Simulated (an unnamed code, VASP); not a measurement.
**Mg27O26F (F_O) in two plane-wave programs**

One calculation is typed for both programs; each brings its own data sets. How far apart do they land? Of the first pair: The structure shown is the start of the unnamed-code relaxation below; VASP solves that cell, so the two are compared at the walk's first step.

Program: the unnamed code. Level of theory: plane waves, with VASP 6.6.1 beside it; HSE06. Results are calculated unless marked as measured.

**1. The starting structure**

The cell holds 54 atoms: 27 Mg, 26 O and 1 F. Cell: a = 8.925 Å, b = 8.925 Å, c = 8.925 Å, α = 60.0°, β = 60.0°, γ = 60.0°. It derives from MgO (MgO (Fm-3m)). Nearest the centre at fractional (0.500, 0.500, 0.500): F54 at 0.00 Å, Mg17 at 2.20 Å, Mg18 at 2.20 Å, Mg26 at 2.20 Å, Mg15 at 2.20 Å, Mg23 at 2.21 Å, Mg24 at 2.21 Å, O35 at 2.94 Å. The cell carries charge +1.

As a file:

```
Mg O F
1.0
     0.00000    6.31124    6.31124
     6.31124    0.00000    6.31124
     6.31124    6.31124    0.00000
Mg O F
27 26 1
Direct
  0.00029 0.99970 0.00002
  0.00028 0.99971 0.33319
  0.00028 0.99970 0.66685
  0.00028 0.33287 0.00002
  0.00081 0.33283 0.33315
  0.00028 0.33287 0.66685
  0.00028 0.66653 0.00002
  0.00028 0.66653 0.33318
  0.99976 0.66656 0.66688
  0.33346 0.99970 0.00001
  0.33342 0.00022 0.33315
  0.33345 0.99970 0.66685
  0.33342 0.33283 0.00054
  0.33340 0.33281 0.33314
  0.32562 0.32504 0.67462
  0.33344 0.66653 0.00002
  0.32561 0.67431 0.32535
  0.32568 0.67437 0.67468
  0.66712 0.99970 0.00001
  0.66712 0.99970 0.33319
  0.66715 0.99917 0.66688
  0.66711 0.33287 0.00002
  0.67488 0.32504 0.32536
  0.67494 0.32511 0.67468
  0.66714 0.66656 0.99949
  0.67494 0.67437 0.32541
  0.66716 0.66657 0.66690
  0.16678 0.16619 0.16651
  0.16679 0.16620 0.50050
  0.16598 0.16540 0.83429
  0.16679 0.50018 0.16652
  0.17018 0.49970 0.50001
  0.17014 0.49970 0.83015
  0.16597 0.83398 0.16571
  0.17014 0.82984 0.50002
  0.16600 0.83401 0.83433
  0.50077 0.16620 0.16652
  0.50028 0.16960 0.50002
  0.50028 0.16956 0.83015
  0.50027 0.49970 0.16993
  0.50028 0.49971 0.83011
  0.50028 0.82984 0.16988
  0.50029 0.82979 0.50002
  0.49980 0.83319 0.83352
  0.83455 0.16540 0.16572
  0.83041 0.16957 0.50002
  0.83459 0.16542 0.83432
  0.83041 0.49970 0.16988
  0.83037 0.49970 0.50002
  0.83378 0.49921 0.83351
  0.83459 0.83401 0.16574
  0.83378 0.83319 0.49953
  0.83379 0.83320 0.83352
  0.50027 0.49970 0.50001
```

**2. The unnamed code: relaxation, HSE06**

The unnamed code runs on its PAW soft_1 files.

The two programs are compared at the cell with which this relaxation starts, whose forces are those of its first step.

Contents of input.yaml:

```yaml
crystal:
  checkpoint: "../qp1.relax.run"
  host: checkpoint
total_charge: 1
basis:
  ecutwfc: 420
  xc_grid: 2
hamiltonian:
  xc: hse06
  pseudopotentials: { kind: paw, paw: { folder: soft_1 } }
kpoints:
  mp_grid: { grid: [1, 1, 1], shift: [0.25, 0.25, 0.25] }
scf:
  occupations: { method: fixed }
  max_iter: 100
output:
  forces: true
  charged_corrections:
    epsilon: 3.24
    static_epsilon: 10.37
    defect_position: [0.5, 0.5, 0.5]
relax:
  f_tol: 0.03
  max_steps: 40
  escape_saddle: false
checkpoint:
  write: "../qp1.hrelax.run"
  compress: false
  write_wavefunctions: true
  write_every: 100000
```

Command:

```console
$ dft run input.yaml --threads 8 --pin off --max-ram 18841MiB --backend cpu --events-out ev --progress --plain --runs-dir out
```

Some long numbers in the logs are rounded to 6 decimals here.

Output:

```text
Warning: kpoints.mp_grid.shift: disabling space-group detection — at a shift other than 0 and half a step a hybrid functional's run that is held to the crystal's symmetry can end above its lowest state, and by default nothing tells of it, so the full k-mesh is solved, and no spatial operation symmetrises the density, except that the density of a phonon batch's undisplaced supercell is averaged over the supercell's ow [...]
crystal.checkpoint: the structure is that of <dir>, a `relax` run, at its step 5: its result, under r2scan at a charge of 1 e; 54 atoms read, 0 with a starting moment; this deck's functional is hse06; no density is read with it (checkpoint.read); crystal.structure_sha256 for this input is
exact exchange: scf.exx.singularity resolves to wigner_seitz, which cuts the screened interaction at the faces of the exchange supercell's Wigner-Seitz cell, so that each pair interacts once, at the shortest of its separations (the periodic images that this leaves out come, for a point-like exchange hole, to about 0.042 eV on a filled level). The cut falls within the interaction's reach, and what an exchange supercel [...]
Engine: dft, aarch64-unknown-linux-gnu
Pseudopotentials: kind: paw
Pseudopotential: Mg, paw, valence charge 10, recommended cutoff 420 eV (normal), soft_1/Mg.paw
Pseudopotential: O, paw, valence charge 6, recommended cutoff 420 eV (normal), soft_1/O.paw
Pseudopotential: F, paw, valence charge 7, recommended cutoff 420 eV (normal), soft_1/F.paw
Functional definition: HSE06
  parameter a = 0.25
  parameter omega = 0.11/bohr
  exchange = pbe_x - a*pbe_x_sr(omega) + a*exact_x_sr(omega)
  correlation = pbe_c
davidson cushion auto → on  (no smearing: the cushion is to keep the highest requested band from converging to the state above it; pin scf.eigensolver.cushion to override)
Crystal: 54 atoms, lattice volume = 502.776 Å³
Basis set: ecut = 420 eV, 9841 PW (Γ), exchange–correlation on 120×120×120 points (8 copies of the dense FFT grid, shifted against one another)
Bands: 270, of which v1, the nominal top of the filled ones, is band 216 counted from 1 (215 counted from 0)
Symmetry: 1 space group operations
k-points: 1
Non-local potential: Mg, projectors of the file, l = 0: 3, l = 1: 2, l = 2: 1
Non-local potential: O, projectors of the file, l = 0: 2, l = 1: 2, l = 2: 1
Non-local potential: F, projectors of the file, l = 0: 2, l = 1: 2, l = 2: 1
PAW form: soft (Blöchl's): semilocal exchange-correlation on the pseudo side does not see the compensation charge
PAW frozen core: Mg, regenerated for the run's functional, and the local potential with it (the file was generated under x = pbe(κ = 0.804, μ = 0.219515), c = pbe(β = 0.066725))
PAW frozen core: O, regenerated for the run's functional, and the local potential with it (the file was generated under x = pbe(κ = 0.804, μ = 0.219515), c = pbe(β = 0.066725))
PAW frozen core: F, regenerated for the run's functional, and the local potential with it (the file was generated under x = pbe(κ = 0.804, μ = 0.219515), c = pbe(β = 0.066725))
PAW one-centre angular grid: Mg, 110 points (default); XC on 96 Gauss nodes
PAW one-centre angular grid: O, 110 points (default); XC on 96 Gauss nodes
PAW one-centre angular grid: F, 110 points (default); XC on 64 Gauss nodes
Initial density: superposition of atomic densities (chi_scale 0.1, normalization cell, long waves kept (reshape's long-wave potential 0.35 eV rms))
Initial wavefunctions: pseudopotential atomic-orbital guess
[...]
atom  37  Mg     0.00013831    -0.00178000    -0.00192578
  atom  38  O      0.01058870    -0.00007278     0.00016413
  atom  39  Mg     0.00167585    -0.00023691    -0.00195677
  atom  40  O     -0.00106339     0.00113419    -0.00010389
  atom  41  Mg     0.00134570    -0.00135657     0.00132648
  atom  42  O      0.00005207    -0.01101303     0.00000627
  atom  43  Mg     0.00176633    -0.00186878     0.00001712
  atom  44  O     -0.00117402     0.00002692     0.00100706
  atom  45  Mg    -0.01974333    -0.00016031     0.00002025
  atom  46  O     -0.00013977     0.00118440     0.00139914
  atom  47  Mg    -0.00003251     0.01964099    -0.00024959
  atom  48  O     -0.00127853     0.00126527    -0.00118629
  atom  49  Mg     0.00136834     0.00143213    -0.00133076
  atom  50  O      0.00015727    -0.00023645    -0.01081313
  atom  51  Mg    -0.00002912    -0.00001639     0.01928039
  atom  52  O     -0.00124665    -0.00112575     0.00112860
  atom  53  Mg    -0.00160406    -0.00165250    -0.00157532
  atom  54  O      0.00089647     0.00106003     0.00083732
  max |Σ_I F_I| component: 1.36e-5 eV/Å
--- Charged-cell corrections in eV (Makov–Payne, q = +1.000 e, ε = 10.370) ---
  F (periodic)     = -67597.554863  (uncorrected; the corrections below are reported, never added to it)
  E_corr1          = +0.252188  (monopole, q²α_M/2εL)
  F Makov-Payne    = -67597.302675  (F + E_corr1; no measured alignment; for a localised charge, not one spread in a band: unchecked)
  no potential alignment in this run, which stands beside a crystal: run the host's input off dft write-host-input, and read the two finished runs by dft place-levels (neither reads a slab, a wire or a sheet, whose cell leaves a vacuum)
--- Band table (eV) ---
  k-point 0: bands = [... 212 lower, 6.4980, 6.4980, 6.7905, 6.7905, 13.7056, 15.6277, 16.1526, 16.5521, ... 25 higher]
  guard bands above this table: 25 of the run's 270 bands. The solve was not asked for them (output.publish_guard_bands: true or output.eigenvalues: true publishes all)
--- Relaxed structure (2 steps of the walk, 2 accepted, 0 SCFs on fresh bases) ---
  F+E_penalty+E_count = -67597.55486328 eV   max|allowed force component| = 1.974e-2 eV/Å
  atoms:
    - { symbol: Mg, position: [0.00028511, -0.000304242, 1.7140109359988894e-5] }
[... 28 lines left out ...]
    - { symbol: O, position: [0.500283, 0.499704, 0.830100] }
    - { symbol: Mg, position: [0.333439, 0.666539, 1.5723751743856873e-5] }
    - { symbol: O, position: [0.500281, 0.829829, 0.169887] }
    - { symbol: Mg, position: [0.325488, 0.674427, 0.325225] }
    - { symbol: O, position: [0.500285, 0.829781, 0.500020] }
    - { symbol: Mg, position: [0.325554, 0.674491, 0.674804] }
    - { symbol: O, position: [0.499781, 0.833198, 0.833517] }
    - { symbol: Mg, position: [0.667121, -0.000301285, 1.0847939937108642e-5] }
    - { symbol: O, position: [0.834599, 0.165352, 0.165672] }
    - { symbol: Mg, position: [0.667122, -0.000300257, 0.333178] }
    - { symbol: O, position: [0.830409, 0.169572, 0.500015] }
    - { symbol: Mg, position: [0.667147, -0.000833863, 0.666881] }
    - { symbol: O, position: [0.834631, 0.165377, 0.834366] }
    - { symbol: Mg, position: [0.667119, 0.332859, 1.9149264384066278e-5] }
    - { symbol: O, position: [0.830408, 0.499702, 0.169886] }
    - { symbol: Mg, position: [0.675004, 0.324915, 0.325233] }
    - { symbol: O, position: [0.830361, 0.499702, 0.500021] }
    - { symbol: Mg, position: [0.675068, 0.324976, 0.674802] }
    - { symbol: O, position: [0.833777, 0.499202, 0.833516] }
    - { symbol: Mg, position: [0.667144, 0.666566, -0.000518002] }
    - { symbol: O, position: [0.834633, 0.834046, 0.165695] }
    - { symbol: Mg, position: [0.675069, 0.674490, 0.325286] }
    - { symbol: O, position: [0.833778, 0.833200, 0.499517] }
    - { symbol: Mg, position: [0.667159, 0.666578, 0.666896] }
    - { symbol: O, position: [0.833789, 0.833211, 0.833522] }
```

It took 95 s on 8 threads of Arm Neoverse V2, shared host; peak memory 1.6 GiB.

**3. VASP: single point, HSE06, start cell, pair 1**

The same cell, functional and mesh now go to VASP, with its own data sets.

Lines of VASP's logs that name or quote its potential files are left out.

The run reads the wave functions of an earlier VASP run, which isn't shown here.

Contents of INCAR:

```
SYSTEM = Mg27O26F
PREC = Accurate
ENCUT = 520
EDIFF = 1E-06
NELM = 100
ISMEAR = 0
SIGMA = 0.01
LREAL = Auto
ALGO = Normal
LHFCALC = .TRUE.
AEXX = 0.25
GGA = PE
HFSCREEN = 0.208
LASPH = .TRUE.
NELECT = 216
NBANDS = 145
PRECFOCK = Fast
LORBIT = 11
LWAVE = .FALSE.
LCHARG = .FALSE.
ISIF = 2
ISYM = 0
```

Contents of POSCAR:

```
Mg27O26F
1.0
    0.0000000000      6.3112429120      6.3112429120
    6.3112429120      0.0000000000      6.3112429120
    6.3112429120      6.3112429120      0.0000000000
Mg O F
27 26 1
Direct
    0.0002854430      0.9996995045      0.0000168746
    0.0002763323      0.9997059216      0.3331873023
    0.0002774414      0.9997019604      0.6668469363
    0.0002804519      0.3328696153      0.0000239256
    0.0008054673      0.3328318256      0.3331515724
    0.0002794220      0.3328673178      0.6668468571
    0.0002802142      0.6665291700      0.0000157655
    0.0002804519      0.6665311506      0.3331777955
    0.9997582093      0.6665587205      0.6668791011
    0.3334558706      0.9997019604      0.0000114082
    0.3334192693      0.0002186574      0.3331486411
    0.3334492951      0.9996996630      0.6668543041
    0.3334162588      0.3328319048      0.0005385627
    0.3334047713      0.3328142379      0.3331419071
    0.3256196963      0.3250404126      0.6746159290
    0.3334418480      0.6665343988      0.0000171915
    0.3256095556      0.6743080657      0.3253474836
    0.3256759451      0.6743700186      0.6746804171
    0.6671196243      0.9996975239      0.0000060210
    0.6671156631      0.9996994253      0.3331876192
    0.6671456096      0.9991719539      0.6668775166
    0.6671082160      0.3328675555      0.0000215488
    0.6748756242      0.3250429477      0.3253614270
    0.6749407461      0.3251052176      0.6746755052
    0.6671424407      0.6665587205      0.9994918592
    0.6749437566      0.6743704940      0.3254086443
    0.6671597907      0.6665722677      0.6668962926
    0.1667754695      0.1661915909      0.1665119715
    0.1667864816      0.1662013354      0.5005020475
    0.1659785584      0.1653972149      0.8342922422
    0.1667866401      0.5001807162      0.1665215576
    0.1701835938      0.4996985608      0.5000078501
    0.1701431897      0.4997048987      0.8301540716
    0.1659735673      0.8339827152      0.1657061081
    0.1701418429      0.8298382067      0.5000152179
    0.1659984435      0.8340090175      0.8343260707
    0.5007679223      0.1661994340      0.1665179133
    0.5002764977      0.1696035971      0.5000153764
    0.5002833109      0.1695643021      0.8301468622
    0.5002691299      0.4996969763      0.1699278597
    0.5002799043      0.4997071170      0.8301070127
    0.5002843408      0.8298359092      0.1698752552
    0.5002866383      0.8297851268      0.5000236156
    0.4997956891      0.8331905574      0.8335150577
    0.8345521751      0.1653976110      0.1657170409
    0.8304134499      0.1695662827      0.5000175154
    0.8345874297      0.1654233587      0.8343237732
    0.8304132123      0.4997045026      0.1698818307
    0.8303650443      0.4997027597      0.5000188622
    0.8337755452      0.4992102259      0.8335139486
    0.8345918662      0.8340064031      0.1657358170
    0.8337776050      0.8331918250      0.4995294974
    0.8337884587      0.8332042631      0.8335170383
    0.5002726949      0.4996962633      0.5000101476
```

Contents of KPOINTS:

```
Automatic mesh
0
Gamma
1 1 1
0.25 0.25 0.25
```

The projector-augmented-wave data sets are Mg, O and F (PBE family, release 64).

Command:

```console
$ export OMP_NUM_THREADS=4
$ mpirun -np 1 vasp_std
```

Output:

```text
[banner, memory and clock lines left out]
running    1 mpi-ranks, on    1 nodes
[...]
Offloading initialized ...    1 GPUs detected
[...]
LDA part: xc-table for (Slater+PW92), standard interpolation
|                                                                             |
|           W    W    AA    RRRRR   N    N  II  N    N   GGGG   !!!           |
|           W    W   A  A   R    R  NN   N  II  NN   N  G    G  !!!           |
|           W    W  A    A  R    R  N N  N  II  N N  N  G       !!!           |
|           W WW W  AAAAAA  RRRRR   N  N N  II  N  N N  G  GGG   !            |
|           WW  WW  A    A  R   R   N   NN  II  N   NN  G    G                |
|           W    W  A    A  R    R  N    N  II  N    N   GGGG   !!!           |
|                                                                             |
|     Your generating k-point grid is not commensurate with the symmetry      |
|     of the lattice. This can cause slow convergence with respect to         |
|     k-points for HF-type calculations.                                      |
[...]
|      ) and/or shift your grid to Gamma (G) (e.g. required for               |
|        hexagonal, fcc, and fcc-orthorhombic lattices).                      |
|      ) and/or set KBLOWUP = .FALSE.                                         |
|                                                                             |

 found WAVECAR, reading the header
 POSCAR, INCAR and KPOINTS ok, starting setup
[...]
reading WAVECAR
 the WAVECAR file was read successfully
 initial charge from wavefunction
 entering main loop
       N       E                     dE             d eps       ncg     rms          rms(c)
DAV:   1    -0.384623778155E+03   -0.38462E+03   -0.64245E+00  1232   0.756E+00    0.157E+00
DAV:   2    -0.384678989778E+03   -0.55212E-01   -0.16793E-01  1384   0.973E-01    0.988E-01
DAV:   3    -0.384663416440E+03    0.15573E-01   -0.12038E-02  1360   0.277E-01    0.620E-01
DAV:   4    -0.384659662141E+03    0.37543E-02   -0.38469E-03  1360   0.149E-01    0.401E-01
[...]
DAV:  10    -0.384657691393E+03    0.54591E-05   -0.29143E-06   912   0.688E-03    0.167E-02
DAV:  11    -0.384657689540E+03    0.18538E-05   -0.13494E-06   816   0.497E-03    0.996E-03
DAV:  12    -0.384657688904E+03    0.63546E-06   -0.40484E-07   680   0.276E-03
   1 F= -.38465769E+03 E0= -.38465769E+03  d E =-.199033E-28
```

Parts of OUTCAR (step 3):

```text
  Total       -8.4437242     -8.4428136     -8.4439945     -1.6374961     -1.6372304     -1.6358610
  in kB      -26.9072886    -26.9043868    -26.9081500     -5.2181452     -5.2172985     -5.2129349
  external PRESSURE =     -26.9066085 kB  Pullay stress =       0.0000000 kB

 POSITION                                       TOTAL-FORCE (eV/Angst)
 -----------------------------------------------------------------------------------
      6.30945      0.00191      6.31115         0.001445     -0.001585     -0.000006
      8.41221      2.10457      6.31113        -0.005840     -0.005264     -0.001555
     10.51799      4.21038      6.31111         0.005284      0.005807      0.001514
      2.10097      0.00192      2.10259        -0.005794     -0.001643     -0.005368
      4.20318      2.10768      2.10567        -0.001344      0.004891      0.005962
      6.30944      4.21040      2.10257        -0.000265      0.004565     -0.004268
      4.20673      0.00187      4.20840         0.005336      0.001582      0.005613
      6.30941      2.10454      4.20841         0.000044     -0.003926      0.004437
      8.41565     10.51855     10.51653         0.003026     -0.005946     -0.004997
      6.30943      2.10459      8.41388        -0.001584     -0.005318     -0.005842
      2.10396      4.20687      2.10567         0.006226     -0.002520      0.005576
     10.51803      6.31316      8.41383         0.004116     -0.000140     -0.004720
      2.10398      2.10767      4.20485         0.005862      0.004984     -0.001890
      4.20301      4.20674      4.20467        -0.001299     -0.002863     -0.001938
[...]
-----------------------------------------------------------------------------------
    total drift:                               -0.009400      0.008504     -0.001026

  FREE ENERGIE OF THE ION-ELECTRON SYSTEM (eV)
  ---------------------------------------------------
  free  energy   TOTEN  =      -384.6576889041 eV

  energy  without entropy=     -384.6576889041  energy(sigma->0) =     -384.65768890

[... 1 further part left out ...]
```

The cell is charged against a uniform background.

The run ends at a pressure of -2.69 GPa, with forces up to 0.058 eV/Å.

**4. Side by side**

Known differences besides the potentials themselves: exact exchange at q = 0 is treated differently, which shows on coarse meshes; VASP keeps PBE cores, the unnamed code makes them for the functional; fixed occupations in the unnamed code, narrow Gaussian smearing in VASP; the cutoff is 420 eV in the unnamed code and 520 eV in VASP (PREC = Accurate, projectors in real space); VASP takes a coarser grid for exact exchange (PRECFOCK = Fast); VASP's log warns that its k mesh lacks the lattice's symmetry, so the two programs may sample other points. Total energies have different zeros and are not compared.

The largest component of a force difference here is 10 meV/Å. The cell carries a charge of +1 e against a uniform background, so its pressure also hangs on how the neutralising background is counted, and in a defect's cell a gap may be the spacing between its levels.

**5. The unnamed code: relaxation, HSE06**

This run makes the geometry at which the two programs are then compared.

The structure compared here is the end of the unnamed-code relaxation.

This is the run of step 2 again, met here at its other cell.

**Going back: VASP summed other k points than those typed**

The log of VASP's single point in step 3 has this warning:

```text
|     Your generating k-point grid is not commensurate with the symmetry      |
|     of the lattice. This can cause slow convergence with respect to         |
|     k-points for HF-type calculations.                                      |
|     Suggested SOLUTIONS:                                                    |
|      ) If not already the case, use automatic k-point generation,           |
|      ) and/or shift your grid to Gamma (G) (e.g. required for               |
|        hexagonal, fcc, and fcc-orthorhombic lattices).                      |
|      ) and/or set KBLOWUP = .FALSE.                                         |
```

KPOINTS asks for a 1×1×1 mesh shifted by a quarter step, which is 1 point. The lattice's rotations don't map that mesh onto itself, and even with ISYM = 0 VASP adds its images, so it ran on 4 points. The two programs therefore didn't have the same mesh.

The rerun sets ISYM = -1, which keeps the points as typed. It starts from fresh semilocal orbitals, as the first run did. Changes to INCAR:

```diff
-ISYM = 0
+ISYM = -1
```

VASP rounds the bands to 160 for these ranks. Started by `mpirun -np 32 vasp_std`, it ends with:

```text
DAV:  10    -0.385114430506E+03    0.54985E-05   -0.26155E-06   320   0.608E-03    0.163E-02
DAV:  11    -0.385114428631E+03    0.18749E-05   -0.12304E-06   288   0.444E-03    0.968E-03
DAV:  12    -0.385114427991E+03    0.63995E-06   -0.37238E-07   224   0.247E-03
   1 F= -.38511443E+03 E0= -.38511443E+03  d E =-.344085E-24
```

The runs side by side:

| run | k points | energy (eV) | pressure (GPa) | largest force (eV/Å) |
| --- | --- | --- | --- | --- |
| first run | 4 | -384.6577 | -2.69 | 0.058 |
| rerun | 1 | -385.1144 | -2.92 | 0.056 |

The warning on the mesh is gone from the rerun's log. The first run was on 1 × NVIDIA H100 80GB HBM3 (shared with other runs) with 1 MPI rank × 4 threads of AMD EPYC 7R13 (Zen 3), shared host. The rerun used another build of VASP 6.6.1, on 32 MPI ranks of AMD EPYC (Zen 4) in a virtual machine, shared host.

The energy goes from -384.6577 to -385.1144 eV. Single force components change by up to 0.004 eV/Å. The rerun's values are the ones to compare with the unnamed code's, although the first run had more k points.

[end of part 1 of 2]

[Lines on the potential files, build, host, timing and source positions are cut from VASP's logs without a mark.]

[Logs are printed without paths, hosts, clocks, repeated set-up lines and the standing remarks that a program may print on its own settings, such as how far it seeks lower states.]

[Hosts, paths, dates, database ids (printed as entryN), source tags and the programs' standing remarks are cut or masked in the printed files.]

[VASP runs that did not converge can be left out without a line of their own.]
